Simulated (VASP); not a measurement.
Si: G0W0 quasiparticle levels with PBE

Si:

```xyz
2
Lattice="0.0000 2.7155 2.7155 2.7155 0.0000 2.7155 2.7155 2.7155 0.0000" Properties=species:S:1:pos:R:3 pbc="T T T"
Si    0.0000    0.0000    0.0000
Si    1.3578    1.3578    1.3578
```

| Property | Result |
| --- | --- |
| Program | VASP 6.6.1 |
| Task | G0W0 quasiparticle levels |
| Functional | PBE |
| Potentials or basis | VASP PAW PBE potentials, release 64 (Si_GW) |
| Cutoff | 500 eV |
| k mesh | 2 × 2 × 2 |
| Occupations | gaussian, width 0.01 eV |
| Spin | no spin polarisation |
| Dipole correction | no |
| GW scheme | G0W0 |
| GW iterations | 1 |
| Cutoff of the response function | 113.3 |
| Frequency points | 48 |
| Empty bands | 198 |
| Further INCAR settings | ALGO = EVGW0; EDIFF = 1e-08; NBANDS = 202 |

```yaml
Band_gap_on_the_k_mesh_mean-field_level: 0.60 eV, indirect (least direct gap 2.44 eV)
Quasiparticle_gap: 1.08 eV
Least_direct_quasiparticle_gap: 3.13 eV
```

Mean-field levels at points of the mesh, in eV from the valence-band top:
```
           k point  band 1  band 2  band 3  band 4  band 5  band 6  band 7  band 8
(0.00, 0.00, 0.00)  -12.02    0.00    0.00    0.00    2.44    2.44    2.44    3.38
(0.50, 0.00, 0.00)   -9.67   -7.04   -1.23   -1.23    1.49    3.20    3.20    7.64
(0.50, 0.50, 0.00)   -7.85   -7.85   -2.92   -2.92    0.60    0.60   10.05   10.05
```

Run time: 12 s on 1 thread of Intel(R) Xeon(R) 6975P-C (Granite Rapids), on a shared host, peak memory 0.25 GiB.

Caveat: the k points lie up to 1.00 Å⁻¹ apart; screening cutoff and mesh are small and nothing is extrapolated, so the quasiparticle values aren't converged. A k mesh can miss the band edges.

A second look at the settings:

There is a warning in the output of the VASP run above:

```
Automatic setting of frequency mesh for GW failed. Frequency mesh
properly not suitable for determining QP energies. Consider
increasing number of kpoints.
```

The frequency grid, with NOMEGA = 48 and OMEGAMAX left to VASP, is too coarse for a Kohn–Sham gap of 0.60 eV. The warning speaks of k-points, but it appears when OMEGAMAX/NOMEGA is more than about half the Kohn–Sham gap, and a denser frequency grid ends it on the same k mesh.

So the calculation was run again with these lines in the INCAR, and nothing else changed:

```
NOMEGA = 112
OMEGAMAX = 30
```

The warning no longer appears. A third run, with NOMEGA = 208, tests whether that is enough.

|  | first run | second run | third run |
| --- | --- | --- | --- |
| quasiparticle gap (eV) | 1.08 | 1.08 | 1.02 |
| least direct quasiparticle gap (eV) | 3.13 | 3.15 | 3.08 |

The gap is not yet settled: the two finer grids differ by 0.06 eV. VASP's default broadening (CSHIFT) shrinks with the grid's spacing, so finer grids also sharpen the poles, and the three values, 1.02 to 1.08 eV, show the uncertainty from this source. The k mesh, the bands and the response cutoff are unchanged, so this says nothing about their convergence.

All runs used VASP 6.6.1, the later ones in a build with local bug fixes that don't change this comparison. The second took 25 s on one core of an Intel Xeon Platinum 8375C, on a shared host.

The run was launched with:

```sh
cat potpaw_PBE.64/Si_GW/POTCAR > POTCAR
cp INCAR.step1 INCAR
mpirun -np 1 vasp_std > vasp.out
cp INCAR.step2 INCAR
mpirun -np 1 vasp_std > vasp.out
cp INCAR.step3 INCAR
mpirun -np 1 vasp_std > vasp.out
```
